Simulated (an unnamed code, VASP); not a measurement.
## SiTe2: VASP beside the unnamed code

Aim: how closely do two programs agree when they are given the same cell, functional and k mesh? The cell is taken from a series of runs on this material, whose earlier steps may have relaxed, scaled, displaced or heated it; both programs get it as it stands.

Method: plane waves, with VASP 6.6.1 beside it; PBE, in the unnamed code.

### 1. Set-up

The cell holds 3 atoms: 1 Si and 2 Te. Cell: a = 3.542 Å, b = 3.569 Å, c = 31.000 Å, α = 90.0°, β = 90.0°, γ = 119.8°. Vacuum lies along c.

Coordinates:

```cif
data_structure
_symmetry_space_group_name_H-M 'P 1'
_symmetry_Int_Tables_number 1
_cell_length_a 3.5423
_cell_length_b 3.5691
_cell_length_c 31.0000
_cell_angle_alpha 90.000
_cell_angle_beta 90.000
_cell_angle_gamma 119.751
_cell_volume 340.27
loop_
_atom_site_label
_atom_site_type_symbol
_atom_site_fract_x
_atom_site_fract_y
_atom_site_fract_z
_atom_site_occupancy
Si1 Si 0.33521 0.67043 0.32258 1
Te2 Te 0.66573 0.33145 0.38424 1
Te3 Te 0.66573 0.33145 0.26093 1
```

### 2. The unnamed code: zone-centre phonons, PBE

The unnamed code runs on its PAW soft_1 files.

Second derivatives magnify differences that forces hide, and they need a tight electronic threshold.

Contents of input.yaml:

```yaml
crystal:
  lattice:
    - [3.5422608276, 0.0, 0.0]
    - [-1.7711304138, 3.0986746096, 0.0]
    - [0.0, 0.0, 31.0]
  atoms:
    - { symbol: Si, position: [0.335214841, 0.670429682, 0.3225806452] }
    - { symbol: Te, position: [0.6657259128, 0.3314518256, 0.3842362492] }
    - { symbol: Te, position: [0.6657259128, 0.3314518256, 0.2609250412] }
  periodic: [true, true, false]
kpoints:
  mp_grid: { grid: [15, 15, 1] }
hamiltonian:
  xc: pbe
  pseudopotentials: { kind: paw, paw: { folder: soft_1 } }
scf:
  occupations: { method: methfessel_paxton, width: 0.2 }
output:
  eigenvalues: true
phonons:
  method: dfpt
```

Started as:

```bash
$ dft run input.yaml --threads 4 --pin off --max-ram 16384MiB --backend cpu --events-out ev --progress --plain --runs-dir out
```

Numbers of over 12 decimals in the logs are rounded to 6 here.

Log:

```text
Warning: crystal.symmetry: narrowed to the stabiliser of the run's FFT grids — unitary ops 4 → 2. A phonons.method: dfpt run fills in the rows of the dynamical matrix that it does not solve by its symmetry operations, which is exact only for operations that map its FFT grids onto themselves: filled in by any other, the frequencies could depend on the order in which like atoms are typed, or, by more than the grids' own error, on where the crystal sits among the grids' points. Excluded: 2 operations. The run can therefore solve more perturbations, solve them on more k-points, or both, and cost more. [rest of the remark cut]
Engine: dft, aarch64-unknown-linux-gnu
Pseudopotentials: kind: paw
Pseudopotential: Si, paw, valence charge 4, recommended cutoff 420 eV (normal), soft_1/Si.paw
Pseudopotential: Te, paw, valence charge 16, recommended cutoff 420 eV (normal), soft_1/Te.paw
Functional definition: PBE
  parameter kappa = 0.804
  parameter beta = 0.066725
  exchange = pbe_x(kappa = kappa, mu = beta*pi^2/3)
  correlation = pbe_c(beta = beta)
Crystal: 3 atoms, lattice volume = 340.266 Å³
Basis set: ecut = 420 eV, 6553 PW (Γ), exchange–correlation on 48×48×432 points (8 copies of the dense FFT grid, shifted against one another)
Bands: 22, of which v1, the nominal top of the filled ones, is band 18 counted from 1 (17 counted from 0)
Symmetry: 4 space group operations
k-points: 64 of 225 (irreducible under 2 space group operations, time reversal used)
Non-local potential: Si, projectors of the file, l = 0: 2, l = 1: 2, l = 2: 1
Non-local potential: Te, projectors of the file, l = 0: 2, l = 1: 2, l = 2: 2, l = 3: 1
PAW form: soft (Blöchl's): semilocal exchange-correlation on the pseudo side does not see the compensation charge
PAW one-centre angular grid: Si, 110 points (default); XC on 64 Gauss nodes
PAW one-centre angular grid: Te, 590 points (default); XC on 64 Gauss nodes
Initial density: superposition of atomic densities (neutral atoms: chi_scale 0, normalization atom)
Initial wavefunctions: pseudopotential atomic-orbital guess
Functional: x = pbe(κ = 0.804, μ = 0.219515), c = pbe(β = 0.066725)
iter 1 solved again at ethr=1.74e-3 eV; its pass at ethr=3.10e-3 eV (dr2=6.25e-1 eV) is discarded
SCF iter   1: F=—  HF=-14595.135308 eV  |F-HF|=—  |Δ(HF+E_count)|=         —  Δρ=8.47e-3  dr2=6.50e-1  ethr=1.74e-3  ⟨swp⟩=1.4  Hψ=13068  notcnv=0
preconditioner: auto → LDOS  [metal: Δε(μ)=0.040 eV  Ē_g=7.990 eV  σ=0.200 eV  W_gap=0.17  n_scr=18 (ndim 8)  ℏωp=8.1 eV  f_vac=0.731  D(μ)=1.54/eV (n_scr^D=8)  β→1.0]
SCF iter   2: F=—  HF=-14595.070101 eV  |F-HF|=—  |Δ(HF+E_count)|=   6.52e-2  S|Δr|=    0.00e0  Δρ=3.58e-3  dr2=2.41e-1  ethr=1.74e-3  ⟨swp⟩=4.5  Hψ=3431  notcnv=0  defer=6
SCF iter   3: F=—  HF=-14595.035599 eV  |F-HF|=—  |Δ(HF+E_count)|=   3.45e-2  S|Δr|=    0.00e0  Δρ=1.27e-3  dr2=1.46e-2  ethr=6.69e-4  ⟨swp⟩=3.5  Hψ=3309  notcnv=0  defer=9
SCF iter   4: F=—  HF=-14595.033096 eV  |F-HF|=—  |Δ(HF+E_count)|=   2.50e-3  S|Δr|=    0.00e0  Δρ=1.88e-4  dr2=1.65e-4  ethr=4.06e-5  ⟨swp⟩=3.8  Hψ=3017  notcnv=0  defer=9
SCF iter   5: F=—  HF=-14595.033182 eV  |F-HF|=—  |Δ(HF+E_count)|=   8.57e-5  S|Δr|=    0.00e0  Δρ=3.75e-5  dr2=3.13e-6  ethr=4.57e-7  ⟨swp⟩=3.7  Hψ=3088  notcnv=0  defer=9
SCF iter   6: F=—  HF=-14595.033234 eV  |F-HF|=—  |Δ(HF+E_count)|=   5.26e-5  S|Δr|=    0.00e0  Δρ=6.48e-6  dr2=2.09e-7  ethr=8.70e-9  ⟨swp⟩=3.8  Hψ=3492  notcnv=0  defer=7
SCF iter   7: F=—  HF=-14595.033234 eV  |F-HF|=—  |Δ(HF+E_count)|=   1.35e-7  S|Δr|=    0.00e0  Δρ=1.24e-6  dr2=4.15e-9  ethr=5.82e-10  ⟨swp⟩=3.0  Hψ=2925  notcnv=0  defer=7
SCF iter   8: F=—  HF=-14595.033234 eV  |F-HF|=—  |Δ(HF+E_count)|=   2.98e-8  S|Δr|=    0.00e0  Δρ=3.28e-7  dr2=3.71e-10  ethr=1.15e-11  ⟨swp⟩=3.9  Hψ=3479  notcnv=0  defer=7
SCF iter   9: F=—  HF=-14595.033234 eV  |F-HF|=—  |Δ(HF+E_count)|=   2.85e-9  S|Δr|=    0.00e0  Δρ=8.71e-8  dr2=2.41e-11  ethr=1.03e-12  ⟨swp⟩=2.9  Hψ=2929  notcnv=0  defer=7
SCF iter  10: F=-14595.033234 eV  HF=-14595.033234 eV  |F-HF|=2.51e-10  |Δ(HF+E_count)|=  8.37e-10  S|Δr|=    0.00e0  Δρ=2.57e-8  dr2=1.70e-12  ethr=1.00e-12  ⟨swp⟩=16.6  Hψ=12303  notcnv=0
SCF 1 converged in 10 iterations: F = -14595.033234 eV  dr2 = 1.70e-12
  greatest PAW one-centre occupation: 0.998 electrons in one spin orbital (limit 2), on the Te atom at site 1 (counted from 0), in its partial waves of l = 2
DFPT response loops at Γ: preconditioner auto → none (partly filled bands, converged f_vac=0.735); β = 0.50; Broyden in place of MSR1
SCF converged after 10 iterations
Stability not checked: this state was not tested for a lower state beside it, because cold or Methfessel-Paxton smearing, or corrected tetrahedra, fill the levels in a way that the test cannot read (fill_not_monotonic; see scf.lower_state_search)
Free energy (F): -14595.033234 eV
Harris-Foulkes:  -14595.033234 eV  (|F-HF|=2.51e-10)
Internal energy: -14595.030606 eV  (E = F + TS)
E sigma→0 (E₀):  -14595.032577 eV
Entropy (-TS):   -0.002628 eV (-0.876 meV/atom)
Fermi energy:    -4.787040 eV
Step filling:    the computed levels leave a gap of 0.0137 eV = 0.1 smearing widths at the electron count; against every level under it full and every level over it empty, smearing changes F+E_penalty+E_count by -3.526 meV and its σ→0 estimate by -2.869 meV
--- Per-component energies (eV) ---
  E_band       = -990.767694
  E_kinetic    = 383.026067
  E_local      = -63042.575611  (includes V_loc(G=0)·N_el)
  E_nonlocal   = 152.443952
  E_hartree    = 31278.061299
  E_xc         = -301.067579
  E_vxc        = -251.010754  (∫ρ·V_xc dr)
  E_paw        = -9850.936796  (= ΣΔE_a)
  E_vpaw       = -788.774167  (= ΣTr[D̂ρ^β])
  E_aug_tail   = 0.000219  (compensation charges beyond the density's cutoff)
  E_ewald      = 26786.017843
  E_smearing   = -0.002628  (= −TS)
  E_closure    = -0.000000  (closes the sum)
  Σ components = -14595.033234   (vs F -14595.033234, Δ=0.00e0)
--- Band table (eV; the first three rows and the last of 64) ---
  k-point 0: bands = [... 14 lower, -4.2661, -4.1181, -3.6161, -3.1021, -2.9956, -1.2069 (-1.2069°), -1.1844, -0.8199]
  k-point 1: bands = [... 14 lower, -5.0297, -4.2880, -3.6371, -3.2923, -3.1077, -1.4012 (-1.4012°), -1.0313, -0.6862]
  k-point 2: bands = [... 14 lower, -6.2509, -4.7567, -4.6826, -3.3967, -3.1372, -1.8431, -0.7261, -0.4497]
  k-point 63: bands = [... 14 lower, -8.8067, -8.2760, -6.6558, -5.8032, -4.7602, -2.6516, -0.7818, -0.6233]
  ° read free of the cell's end (the report's vacuum.weakly_bound_levels)
--- Phonons (Γ-DFPT): 9 representative perturbations + reference, on 64 of 225 k-points (Σ response iterations 33) ---
  ASR residual: 2.235e-5 → 0.000e0 eV/Å²; symmetrization residual: 1.011e-5 eV/Å²
  The last average, over the group as it would stand without the narrowing to the FFT grids, took up to 2.810e-6 eV/Å² of the zone centre's force constants
  ASR residual per site (eV/Å²): 2.23e-5 1.54e-5 1.34e-5
  Γ frequencies (cm⁻¹): 0.00 0.00 0.00 54.26 55.33 108.57 145.55 149.83 161.87
  non-analytic LO–TO correction: not included (Born effective charges unavailable; polar crystals: no LO–TO splitting at Γ)
```

Wall time 96 s (4 threads of Arm Neoverse V2, shared host); peak memory 1.8 GiB.

The column dr2 measures how far the density is from self-consistency, as an energy; F and HF (Harris–Foulkes) agree once it is small.

(Part 1 of 2 ends here.)

[Lines on the potential files, build, host, timing and source positions are cut from VASP's logs without a mark.]

[Logs are printed without paths, hosts, clocks, repeated set-up lines and the standing remarks that a program may print on its own settings, such as how far it seeks lower states.]

[Hosts, paths, dates, database ids (printed as entryN), source tags and the programs' standing remarks are cut or masked in the printed files.]

[VASP runs that did not converge can be left out without a line of their own.]
